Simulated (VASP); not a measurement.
## Vibrations of InP at several levels of theory

Aim: the vibrations of InP at the zone centre, at several levels of theory. The starting structure is a measured crystal structure from the Crystallography Open Database.

Method: Kohn-Sham DFT with plane waves and PAW; LDA, PBEsol, PBE, PBEsol + D3(BJ), r2SCAN, r2SCAN + rVV10 and HSE06, in VASP 6.6.1.

## (1) Starting point

Symmetry: F-43m, No. 216, cubic system. The conventional cell has a = 5.869 Å, b = 5.869 Å, c = 5.869 Å, α = 90.00°, β = 90.00°, γ = 90.00°. In has 4 P at 2.54 Å nearest. P has 4 In at 2.54 Å nearest. Farther neighbours are not listed.

## (2) Modes with LDA

LDA, the lowest rung, knows the local density alone. The cell comes from a relaxation at this level, not shown (49.50 Å³).

INCAR

```
SYSTEM = InP
PREC = Accurate
ENCUT = 450
EDIFF = 1E-08
NELM = 100
ISMEAR = 0
SIGMA = 0.03
LREAL = .FALSE.
ALGO = Normal
GGA = CA
NBANDS = 15
LORBIT = 11
LWAVE = .FALSE.
LCHARG = .FALSE.
KPAR = 2
IBRION = 8
LEPSILON = .TRUE.
ISIF = 2
```

POSCAR

```
InP
1.0
    0.0000000000      2.9142325403      2.9142325403
    2.9142325403      0.0000000000      2.9142325403
    2.9142325403      2.9142325403      0.0000000000
In P
1 1
Direct
    0.0000000000      0.0000000000      0.0000000000
    0.7500000000      0.7500000000      0.7500000000
```

KPOINTS

```
Automatic mesh
0
Gamma
6 6 6
0 0 0
```

Potentials, in the order of the species: In_d and P (LDA family, release 64).

Run with:

```
$ mpirun -np 2 vasp_std
```

The program printed:

```text
[banner, memory and clock lines left out]
running    2 mpi-ranks, on    1 nodes
 distrk:  each k-point on    1 cores,    2 groups
 distr:  one band on    1 cores,    1 groups

 POSCAR found type information on POSCAR InP
 POSCAR found :  2 types and       2 ions
 LDA part: xc-table for (Slater(with rela. corr.)+CA(PZ))
 , standard interpolation
 POSCAR, INCAR and KPOINTS ok, starting setup
 FFT: planning ... GRIDC
 FFT: planning ... GRID_SOFT
 FFT: planning ... GRID
 WAVECAR not read
 entering main loop
       N       E                     dE             d eps       ncg     rms          rms(c)
DAV:   1     0.988198688647E+02    0.98820E+02   -0.77139E+03   503   0.121E+03
DAV:   2    -0.341915963023E+01   -0.10224E+03   -0.98373E+02   508   0.283E+02
DAV:   3    -0.993729642215E+01   -0.65181E+01   -0.64884E+01   634   0.750E+01
DAV:   4    -0.101005058926E+02   -0.16321E+00   -0.16317E+00   573   0.129E+01
DAV:   5    -0.101090651098E+02   -0.85592E-02   -0.85591E-02   744   0.254E+00    0.598E+00
DAV:   6    -0.970937644937E+01    0.39969E+00   -0.61552E-01   757   0.137E+01    0.357E+00
DAV:   7    -0.966541780888E+01    0.43959E-01   -0.15568E-01   696   0.335E+00    0.119E+00
DAV:   8    -0.966014902752E+01    0.52688E-02   -0.14245E-02   653   0.147E+00    0.404E-01
DAV:   9    -0.965991087270E+01    0.23815E-03   -0.11518E-03   669   0.411E-01    0.186E-01
DAV:  10    -0.965994236893E+01   -0.31496E-04   -0.15532E-04   754   0.148E-01    0.115E-01
DAV:  11    -0.965994635944E+01   -0.39905E-05   -0.31056E-05   720   0.897E-02    0.741E-02
DAV:  12    -0.965994381494E+01    0.25445E-05   -0.54826E-06   620   0.202E-02    0.128E-02
DAV:  13    -0.965994379283E+01    0.22113E-07   -0.45409E-07   571   0.366E-03    0.106E-02
DAV:  14    -0.965994376915E+01    0.23676E-07   -0.37432E-08   641   0.310E-03    0.328E-03
DAV:  15    -0.965994375640E+01    0.12750E-07   -0.38758E-08   592   0.186E-03    0.750E-04
DAV:  16    -0.965994375657E+01   -0.17053E-09   -0.21604E-09   345   0.296E-04
   1 F= -.96599438E+01 E0= -.96599438E+01  d E =-.926054E-12
 Linear response reoptimize wavefunctions to high precision
DAV:   1    -0.965994375658E+01   -0.11823E-10   -0.28454E-10   359   0.184E-04
 Linear response G [H, r] |phi>, progress :
  Direction:   1
       N       E                     dE             d eps       ncg     rms
RMM:   1    -0.490063395697E+02   -0.49006E+02    0.35181E+02   629   0.133E+02
RMM:   2    -0.654866644824E+02   -0.16480E+02   -0.17053E+01   900   0.328E+01
RMM:   3    -0.658795394768E+02   -0.39287E+00   -0.22175E+00   925   0.116E+01
RMM:   4    -0.658801084307E+02   -0.56895E-03   -0.26774E-01   924   0.468E+00
RMM:   5    -0.659007587334E+02   -0.20650E-01   -0.13086E-01   937   0.205E+00
RMM:   6    -0.659004243011E+02    0.33443E-03   -0.16636E-02   973   0.756E-01
RMM:   7    -0.659005725089E+02   -0.14821E-03   -0.18345E-03   968   0.247E-01
RMM:   8    -0.659005771754E+02   -0.46665E-05   -0.33346E-04  1022   0.115E-01
RMM:   9    -0.659005947996E+02   -0.17624E-04   -0.28276E-04   977   0.399E-02
RMM:  10    -0.659005969475E+02   -0.21479E-05    0.97316E-05  1017   0.159E-02
RMM:  11    -0.659006139909E+02   -0.17043E-04    0.13369E-04   886   0.634E-03
RMM:  12    -0.659006011533E+02    0.12838E-04   -0.30933E-04   806   0.260E-03
RMM:  13    -0.659005982662E+02    0.28871E-05    0.11836E-04   734   0.130E-03
RMM:  14    -0.659005979364E+02    0.32987E-06    0.33399E-05   707   0.579E-04
RMM:  15    -0.659005997970E+02   -0.18606E-05   -0.71008E-06   598   0.362E-04
RMM:  16    -0.659005995446E+02    0.25244E-06   -0.46099E-07   533   0.227E-04
RMM:  17    -0.659005995347E+02    0.98744E-08    0.13822E-06   483   0.169E-04
RMM:  18    -0.659005995254E+02    0.93320E-08   -0.23699E-06   446   0.141E-04
RMM:  19    -0.659005995288E+02   -0.33979E-08    0.88621E-07   416   0.128E-04
RMM:  20    -0.659005995285E+02    0.23205E-09    0.21156E-07   393   0.122E-04
RMM:  21    -0.659005995284E+02    0.11077E-09    0.52127E-07   379   0.122E-04
RMM:  22    -0.659005995297E+02   -0.13313E-08    0.23172E-07   375   0.120E-04
 Linear response G [H, r] |phi>, progress :
  Direction:   2
       N       E                     dE             d eps       ncg     rms
RMM:   1    -0.471046259701E+02   -0.47105E+02    0.33717E+02   623   0.130E+02
RMM:   2    -0.666094831955E+02   -0.19505E+02   -0.17751E+01   894   0.319E+01
RMM:   3    -0.668738528171E+02   -0.26437E+00   -0.20823E+00   913   0.114E+01
RMM:   4    -0.668862232636E+02   -0.12370E-01   -0.41988E-01   921   0.468E+00
RMM:   5    -0.668906826406E+02   -0.44594E-02   -0.10736E-01   936   0.194E+00
RMM:   6    -0.668915201028E+02   -0.83746E-03   -0.13481E-02   967   0.712E-01
RMM:   7    -0.668917030229E+02   -0.18292E-03   -0.10466E-03   964   0.236E-01
RMM:   8    -0.668917805926E+02   -0.77570E-04   -0.33254E-04  1013   0.105E-01
RMM:   9    -0.668917892701E+02   -0.86775E-05    0.32545E-05   980   0.401E-02
RMM:  10    -0.668917909724E+02   -0.17023E-05    0.13291E-04  1003   0.145E-02
RMM:  11    -0.668917916076E+02   -0.63526E-06   -0.41500E-04   891   0.573E-03
RMM:  12    -0.668917915759E+02    0.31748E-07   -0.50086E-05   797   0.220E-03
RMM:  13    -0.668917916696E+02   -0.93724E-07    0.13153E-05   744   0.112E-03
RMM:  14    -0.668917917121E+02   -0.42530E-07   -0.10979E-05   688   0.519E-04
[...]
RMM:   9    -0.377395444693E+01    0.42609E-04    0.62125E-05  2829   0.990E-03    0.205E-03
RMM:  10    -0.377399624381E+01   -0.41797E-04    0.20588E-07  2797   0.283E-03    0.171E-03
RMM:  11    -0.377397787158E+01    0.18372E-04   -0.19264E-06  2885   0.128E-03    0.391E-04
RMM:  12    -0.377397978614E+01   -0.19146E-05    0.14567E-06  2647   0.453E-04    0.512E-04
RMM:  13    -0.377397898195E+01    0.80419E-06   -0.81646E-09  2330   0.202E-04    0.953E-05
RMM:  14    -0.377397751618E+01    0.14658E-05    0.78992E-08  1510   0.816E-05    0.812E-05
RMM:  15    -0.377397793003E+01   -0.41386E-06    0.12250E-07   889   0.524E-05    0.180E-05
RMM:  16    -0.377397771870E+01    0.21133E-06   -0.59808E-09   605   0.434E-05    0.188E-05
RMM:  17    -0.377397841343E+01   -0.69473E-06    0.24116E-08   548   0.424E-05    0.150E-06
 change of polarisation eV/A/(eV/A) component  2 :     1.299     7.301     0.351
 dielectric tensor                  component  2 :     4.750    27.688     1.282
 Linear response to external field, progress :
  Direction:   3
       N       E                     dE             d eps       ncg     rms          rms(c)
RMM:   1    -0.190003776501E+01   -0.19000E+01   -0.10116E+01  1757   0.618E+00
RMM:   2    -0.372530778801E+01   -0.18253E+01   -0.71504E-02  2522   0.187E+00    0.234E+00
RMM:   3    -0.369547073736E+01    0.29837E-01   -0.26571E-02  2613   0.118E+00    0.140E+00
RMM:   4    -0.376182460546E+01   -0.66354E-01   -0.29417E-02  2480   0.128E+00    0.218E-01
RMM:   5    -0.376887555482E+01   -0.70509E-02   -0.42013E-03  2671   0.482E-01    0.130E-01
RMM:   6    -0.377249576794E+01   -0.36202E-02   -0.35319E-04  2640   0.157E-01    0.561E-02
RMM:   7    -0.377378763612E+01   -0.12919E-02   -0.38362E-05  2672   0.705E-02    0.192E-02
RMM:   8    -0.377399579537E+01   -0.20816E-03   -0.50874E-05  2702   0.315E-02    0.120E-02
RMM:   9    -0.377395359439E+01    0.42201E-04   -0.41419E-06  2829   0.993E-03    0.205E-03
RMM:  10    -0.377399624910E+01   -0.42655E-04    0.79444E-06  2794   0.284E-03    0.172E-03
RMM:  11    -0.377397789841E+01    0.18351E-04   -0.14250E-05  2886   0.127E-03    0.364E-04
RMM:  12    -0.377397991457E+01   -0.20162E-05   -0.33614E-07  2640   0.453E-04    0.523E-04
RMM:  13    -0.377397893795E+01    0.97662E-06   -0.59079E-07  2371   0.204E-04    0.536E-05
RMM:  14    -0.377397795404E+01    0.98391E-06   -0.31647E-07  1482   0.804E-05    0.101E-04
RMM:  15    -0.377397761700E+01    0.33704E-06    0.78418E-08   880   0.521E-05    0.271E-05
RMM:  16    -0.377397806142E+01   -0.44442E-06   -0.49051E-10   608   0.428E-05    0.179E-05
RMM:  17    -0.377397797867E+01    0.82751E-07    0.10045E-08   546   0.418E-05    0.252E-06
 change of polarisation eV/A/(eV/A) component  3 :     1.034     0.636     7.301
 dielectric tensor                  component  3 :     3.778     2.326    27.688
 Linear response DOF=           2
 Linear response progress:
  Degree of freedom:   1/  2
       N       E                     dE             d eps       ncg     rms          rms(c)
RMM:   1    -0.234469997365E+00   -0.23447E+00   -0.65112E-02  1862   0.507E+00
RMM:   2    -0.237167612097E+00   -0.26976E-02   -0.15564E-02  2330   0.109E+00    0.934E-02
RMM:   3    -0.237105264239E+00    0.62348E-04   -0.20138E-03  2569   0.340E-01    0.472E-02
RMM:   4    -0.236905312022E+00    0.19995E-03   -0.21689E-04  2609   0.125E-01    0.245E-02
RMM:   5    -0.236872121794E+00    0.33190E-04   -0.59266E-05  2665   0.419E-02    0.839E-03
RMM:   6    -0.236880915514E+00   -0.87937E-05   -0.83370E-05  2742   0.157E-02    0.239E-03
RMM:   7    -0.236893826058E+00   -0.12911E-04   -0.98509E-05  2716   0.481E-03    0.615E-04
RMM:   8    -0.236886881510E+00    0.69445E-05   -0.45290E-05  2759   0.192E-03    0.307E-04
RMM:   9    -0.236882300099E+00    0.45814E-05   -0.11104E-05  2707   0.890E-04    0.656E-05
RMM:  10    -0.236881930224E+00    0.36987E-06   -0.59564E-06  2834   0.387E-04    0.669E-05
RMM:  11    -0.236881600171E+00    0.33005E-06   -0.39497E-06  2900   0.195E-04    0.316E-05
RMM:  12    -0.236881492416E+00    0.10775E-06   -0.12764E-06  2656   0.118E-04    0.302E-05
RMM:  13    -0.236881488032E+00    0.43847E-08   -0.10627E-06  2942   0.652E-05    0.121E-05
RMM:  14    -0.236881392377E+00    0.95655E-07   -0.23099E-07  2897   0.381E-05    0.330E-06
RMM:  15    -0.236881417677E+00   -0.25300E-07   -0.33663E-07  2501   0.245E-05    0.410E-06
RMM:  16    -0.236881400665E+00    0.17012E-07   -0.14168E-07  2511   0.177E-05    0.801E-07
RMM:  17    -0.236881381948E+00    0.18717E-07   -0.10642E-07  2024   0.137E-05    0.173E-06
RMM:  18    -0.236881376829E+00    0.51195E-08   -0.20150E-08  1926   0.115E-05    0.276E-07
 first order change of Fermi-energy   0.34792E-04
 force on displaced ion       1 direction 1 :  -8.269   0.000   0.000
 Born effective charge ion    1 direction 1 :   2.542   0.000   0.000
 Linear response progress:
  Degree of freedom:   2/  2
       N       E                     dE             d eps       ncg     rms          rms(c)
RMM:   1    -0.500978574827E-01   -0.50098E-01    0.36248E-02  2922   0.185E+00
RMM:   2    -0.483183853717E-01    0.17795E-02   -0.32509E-04  2265   0.646E-01    0.153E-01
RMM:   3    -0.488794209486E-01   -0.56104E-03   -0.15525E-03  2544   0.271E-01    0.594E-02
RMM:   4    -0.491268350251E-01   -0.24741E-03   -0.21829E-04  2586   0.104E-01    0.180E-02
RMM:   5    -0.491536629399E-01   -0.26828E-04   -0.23769E-05  2695   0.317E-02    0.112E-02
RMM:   6    -0.491461295293E-01    0.75334E-05   -0.78429E-06  2658   0.110E-02    0.402E-03
RMM:   7    -0.491453307589E-01    0.79877E-06   -0.24258E-07  2663   0.406E-03    0.161E-03
RMM:   8    -0.491479265449E-01   -0.25958E-05    0.76039E-07  2686   0.149E-03    0.456E-04
RMM:   9    -0.491479857075E-01   -0.59163E-07    0.15549E-06  2937   0.500E-04    0.249E-04
RMM:  10    -0.491480795056E-01   -0.93798E-07    0.42649E-07  2710   0.214E-04    0.511E-05
RMM:  11    -0.491481904854E-01   -0.11098E-06   -0.91980E-08  2877   0.823E-05    0.329E-05
RMM:  12    -0.491482159133E-01   -0.25428E-07    0.73035E-08  2784   0.314E-05    0.224E-05
RMM:  13    -0.491482064533E-01    0.94600E-08    0.20846E-09  2726   0.154E-05    0.166E-06
 first order change of Fermi-energy   0.15190E-03
 force on displaced ion       2 direction 1 :  -8.236  -0.000  -0.000
 Born effective charge ion    2 direction 1 :  -3.130   0.000   0.000
 Born effective charges drift removed
 Linear response finished
```

The job ended after 5.3 min (2 MPI ranks of AMD EPYC 7R43, shared host; peak memory 0.35 GiB).

The logs omit lines about the potential files and the build; timing stands in the text.

Parts of OUTCAR (step 2):

```text
ion  position               nearest neighbor table
   1  0.000  0.000  0.000-   2 2.52   2 2.52   2 2.52   2 2.52
   2  0.750  0.750  0.750-   1 2.52   1 2.52   1 2.52   1 2.52

  LATTYP: Found a face centered cubic cell.
 ALAT       =     5.8284650806

 Subroutine GETGRP returns: Found 24 space group operations
 (whereof 24 operations were pure point group operations)

The static configuration has the point symmetry T_d .

 Found     16 irreducible k-points:

   k-points           NKPTS =     16   k-points in BZ     NKDIM =     16   number of bands    NBANDS=     15

   dimension x,y,z NGX =    30 NGY =   30 NGZ =   30
   dimension x,y,z NGXF=    60 NGYF=   60 NGZF=   60

   ENCUT  =  450.0 eV  33.07 Ry    5.75 a.u.   7.13  7.13  7.13*2*pi/ulx,y,z

   NELECT =      18.0000    total number of electrons

 k-points in reciprocal lattice and weights: Automatic mesh
   0.00000000  0.00000000  0.00000000       0.005
   0.16666667  0.00000000  0.00000000       0.037
   0.33333333  0.00000000  0.00000000       0.037
   0.50000000  0.00000000  0.00000000       0.019
   0.16666667  0.16666667  0.00000000       0.028
   0.33333333  0.16666667  0.00000000       0.111
   0.50000000  0.16666667  0.00000000       0.111
  -0.33333333  0.16666667  0.00000000       0.111
  -0.16666667  0.16666667  0.00000000       0.056
[...]
-0.33333333  0.33333333  0.16666667       0.111
  -0.33333333  0.50000000  0.16666667       0.056

 average (electrostatic) potential at core
       1 -95.0725       2 -83.8254

  Total       -0.0003620     -0.0003620     -0.0003620      0.0000000      0.0000000     -0.0000000
  in kB       -0.0117177     -0.0117177     -0.0117177      0.0000000      0.0000000     -0.0000000
  external PRESSURE =      -0.0117177 kB  Pullay stress =       0.0000000 kB

  energy-cutoff  :      450.00
  volume of cell :       49.50
      direct lattice vectors                 reciprocal lattice vectors
     0.000000000  2.914232540  2.914232540    -0.171571758  0.171571758  0.171571758
     2.914232540  0.000000000  2.914232540     0.171571758 -0.171571758  0.171571758
     2.914232540  2.914232540  0.000000000     0.171571758  0.171571758 -0.171571758

 POSITION                                       TOTAL-FORCE (eV/Angst)
 -----------------------------------------------------------------------------------
      0.00000      0.00000      0.00000        -0.000000     -0.000000      0.000000
      4.37135      4.37135      4.37135         0.000000      0.000000     -0.000000
 -----------------------------------------------------------------------------------
    total drift:                                0.000000      0.000000      0.000000

 MACROSCOPIC STATIC DIELECTRIC TENSOR (including local field effects in DFT)
 ------------------------------------------------------
          27.688222     0.000000    -0.000000
           0.000000    27.688222     0.000000
           0.000000     0.000000    27.688222
 ------------------------------------------------------

 PIEZOELECTRIC TENSOR (including local field effects)  for field in x, y, z        (C/m^2)
          XX          YY          ZZ          XY          YZ          ZX
  --------------------------------------------------------------------------------
  x     0.00000     0.00000    -0.00000     0.00000     1.01170    -0.00000
  y    -0.00000    -0.00000     0.00000    -0.00000     0.00000     1.01170
  z     0.00000     0.00000    -0.00000     1.01170     0.00000     0.00000

 BORN EFFECTIVE CHARGES (including local field effects) (in |e|, cummulative output)
 ---------------------------------------------------------------------------------
 ion    1
    1     2.83933     0.00000    -0.00000
    2     0.00000     2.83933     0.00000
    3    -0.00000     0.00000     2.83933
 ion    2
    1    -2.83933    -0.00000     0.00000
    2     0.00000    -2.83933    -0.00000
    3     0.00000    -0.00000    -2.83933

 Eigenvectors and eigenvalues of the dynamical matrix
 ----------------------------------------------------

   1 f  =    9.087616 THz    57.099177 2PiTHz  303.130248 cm-1    37.583344 meV
             X         Y         Z           dx          dy          dz
      0.000000  0.000000  0.000000     0.326439    0.326439   -0.000000
      4.371349  4.371349  4.371349    -0.627246   -0.627246   -0.000000

   2 f  =    9.087616 THz    57.099177 2PiTHz  303.130248 cm-1    37.583344 meV
             X         Y         Z           dx          dy          dz
      0.000000  0.000000  0.000000     0.326439   -0.326439    0.000000
      4.371349  4.371349  4.371349    -0.627246    0.627246    0.000000

   3 f  =    9.087616 THz    57.099177 2PiTHz  303.130248 cm-1    37.583344 meV
             X         Y         Z           dx          dy          dz
      0.000000  0.000000  0.000000     0.000000    0.000000   -0.461654
      4.371349  4.371349  4.371349     0.000000   -0.000000    0.887060

   4 f/i=    0.007486 THz     0.047034 2PiTHz    0.249696 cm-1     0.030958 meV
             X         Y         Z           dx          dy          dz
      0.000000  0.000000  0.000000    -0.878356   -0.123622   -0.009172
      4.371349  4.371349  4.371349    -0.457124   -0.064337   -0.004773

   5 f/i=    0.007486 THz     0.047034 2PiTHz    0.249696 cm-1     0.030958 meV
             X         Y         Z           dx          dy          dz
      0.000000  0.000000  0.000000     0.121460   -0.845152   -0.240502
      4.371349  4.371349  4.371349     0.063212   -0.439844   -0.125165

   6 f/i=    0.007486 THz     0.047034 2PiTHz    0.249696 cm-1     0.030958 meV
             X         Y         Z           dx          dy          dz
      0.000000  0.000000  0.000000     0.024778   -0.239398    0.853786
      4.371349  4.371349  4.371349     0.012895   -0.124591    0.444337

 MACROSCOPIC STATIC DIELECTRIC TENSOR IONIC CONTRIBUTION
 ------------------------------------------------------
           3.571227     0.000000    -0.000000
           0.000000     3.571227     0.000000
          -0.000000     0.000000     3.571227
 ------------------------------------------------------

 ELASTIC MODULI CONTR FROM IONIC RELAXATION (kBar)
 Direction    XX          YY          ZZ          XY          YZ          ZX
 --------------------------------------------------------------------------------
 XX          -0.0000      0.0000      0.0000     -0.0000      0.0000     -0.0000
 YY           0.0000     -0.0000      0.0000     -0.0000     -0.0000      0.0000
 ZZ           0.0000      0.0000     -0.0000      0.0000     -0.0000     -0.0000
 XY          -0.0000     -0.0000      0.0000   -246.0630      0.0000      0.0000
 YZ           0.0000     -0.0000     -0.0000      0.0000   -246.0630      0.0000
 ZX          -0.0000      0.0000     -0.0000      0.0000      0.0000   -246.0630
 --------------------------------------------------------------------------------

 PIEZOELECTRIC TENSOR IONIC CONTR  for field in x, y, z        (C/m^2)
          XX          YY          ZZ          XY          YZ          ZX
  --------------------------------------------------------------------------------
  x     0.00000    -0.00000    -0.00000     0.00000    -0.88207    -0.00000
  y    -0.00000     0.00000    -0.00000    -0.00000     0.00000    -0.88207
  z    -0.00000    -0.00000     0.00000    -0.88207     0.00000    -0.00000
```

Energies printed during the response cycles are not total energies of the cell.

LDA: the zone-centre mode is T2 303.1 cm⁻¹.

## Going back: too coarse a k mesh for the dielectric tensor

The dielectric tensor of the phonon run in step 2 comes from a 6×6×6 mesh. It converges far more slowly with the k mesh than the energy does, because the transitions with the least energy weigh most and often lie in a small part of the zone. VASP doesn't warn of that, so only denser meshes can show it.

The rerun has a denser mesh (without the modes, to save time). Changes to INCAR:

```diff
-KPAR = 2
-IBRION = 8
```

KPOINTS:

```
Automatic mesh
0
Gamma
36 36 36
0 0 0
```

VASP rounds the bands to 16 for these ranks. Before and after:

| run | k mesh | ε∞ xx | Born charge xx of the first In (e) | Born charge xx of the first P (e) | wall time |
| --- | --- | --- | --- | --- | --- |
| first run | 6×6×6 | 27.688 | 2.839 | -2.839 | 5.3 min |
| the same again | 6×6×6 | 27.688 | 2.839 | -2.839 | 25 s (on 32 ranks) |
| test | 9×9×9 | 15.703 | 2.548 | -2.548 | 25 s (on 32 ranks) |
| test | 12×12×12 | 12.989 | 2.494 | -2.494 | 58 s (on 32 ranks) |
| test | 18×18×18 | 11.778 | 2.475 | -2.475 | 2.5 min (on 32 ranks) |
| test | 24×24×24 | 11.554 | 2.473 | -2.473 | 5.2 min (on 32 ranks) |
| rerun | 36×36×36 | 11.478 | 2.472 | -2.472 | 34 min |

The last two rows agree within 0.076 in ε∞ and 0.001 e, so these results are converged in this setting to about that. The first run was on 2 MPI ranks of AMD EPYC 7R43 (Zen 3), shared host. The new runs used another build of VASP 6.6.1, and the rerun was on 8 MPI ranks of AMD EPYC (Zen 3) in a virtual machine, shared host.

ε∞ xx goes from 27.688 to 11.478 (-58.5 %), the Born charge xx of the first In goes from 2.839 to 2.472 e (-12.9 %) and the Born charge xx of the first P goes from -2.839 to -2.472 e (-12.9 %). The new values replace the first ones. The other numbers above are still those of the first settings.

[end of part 1 of 3]

[Lines on the potential files, build, host, timing and source positions are cut from VASP's logs without a mark.]

[Logs are printed without paths, hosts, clocks, repeated set-up lines and the standing remarks that a program may print on its own settings, such as how far it seeks lower states.]

[Hosts, paths, dates, database ids (printed as entryN), source tags and the programs' standing remarks are cut or masked in the printed files.]
